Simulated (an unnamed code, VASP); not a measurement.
## CsEu3: VASP beside the unnamed code

```
CELL_PARAMETERS angstrom
0.00000 4.70408 4.70408
4.70408 0.00000 4.70408
4.70408 4.70408 0.00000
ATOMIC_POSITIONS crystal
Eu 0.50000 0.50000 0.50000
Eu 0.75000 0.75000 0.75000
Eu 0.25000 0.25000 0.25000
Cs 0.00000 0.00000 0.00000
```

Alike in both runs: task single point; functional PBE; k mesh 5 × 5 × 5; occupations fermi-dirac, width 0.05 eV; collinear spin.

|  | VASP | unnamed code |
| --- | --- | --- |
| version | VASP 6.6.1 | unnamed code |
| potentials or method | VASP PAW PBE potentials, release 64 (Eu, Cs_sv) | unnamed-code PAW |
| plane-wave cutoff (eV) | 520 | 420 |
| valence electrons in the cell | 60 | 60 |

|  | VASP | unnamed code | unnamed code less VASP |
| --- | --- | --- | --- |
| gap on the k mesh at the Fermi level (eV) | none | none | - |
| pressure (GPa) | 0.0 | 0.2 | +0.16 |
| net moment per atom (μB) | 5.70 | 5.72 | +0.023 |
| size of the moment on the site where the two differ most (μB) | 6.75 | 7.20 | +0.450 |

Site moments also hang on the region over which each program counts them. A gap of «none» marks a metal or a gap that the smearing closes.

Neither program's run includes spin-orbit coupling. Noted on VASP's run: too few bands were computed for a metal, which may touch its energy and stress.

Time and hardware:

- unnamed code: 14 s of wall time on 2 threads of an Arm Neoverse V1, started by `dft run input.yaml --threads 2 --pin off --max-ram 5120MiB --backend cpu --events-out ev --progress --plain --runs-dir out`.

Each run was timed once on a shared host, so it is rough. A run may also have computed things that aren't shown. The unnamed code was a development build.

Checking the settings:

The output of the VASP run above holds a warning:

```
Your highest band is occupied at some k-points! Unless you are
performing a calculation for an insulator or semiconductor, without
unoccupied bands, you have included TOO FEW BANDS!! Please increase
the parameter NBANDS in file INCAR to ensure that the highest band
is unoccupied at all k-points. It is always recommended to include
a few unoccupied bands to accelerate the convergence of
molecular-dynamics runs (even for insulators or semiconductors),
since the presence of unoccupied bands improves wavefunction
prediction and helps to suppress 'band-crossings'.
```

With 42 bands the highest one wasn't always empty. A run without an empty band can't tell whether further states should be occupied, and if they should, its results are off.

So the calculation was run again with this line in the INCAR, and nothing else changed:

```
NBANDS = 59
```

The warning no longer appears.

|  | first run | second run |
| --- | --- | --- |
| size of the cell's net moment (μB) | 22.79 | 22.86 |

With the change the net moment rises by 0.07 μB. As far as this setting goes, the second run's values are the better ones. The other settings and the input cell are as before, and weren't tested.

Both runs used VASP 6.6.1, the later one in a build with local bug fixes that don't change this comparison.
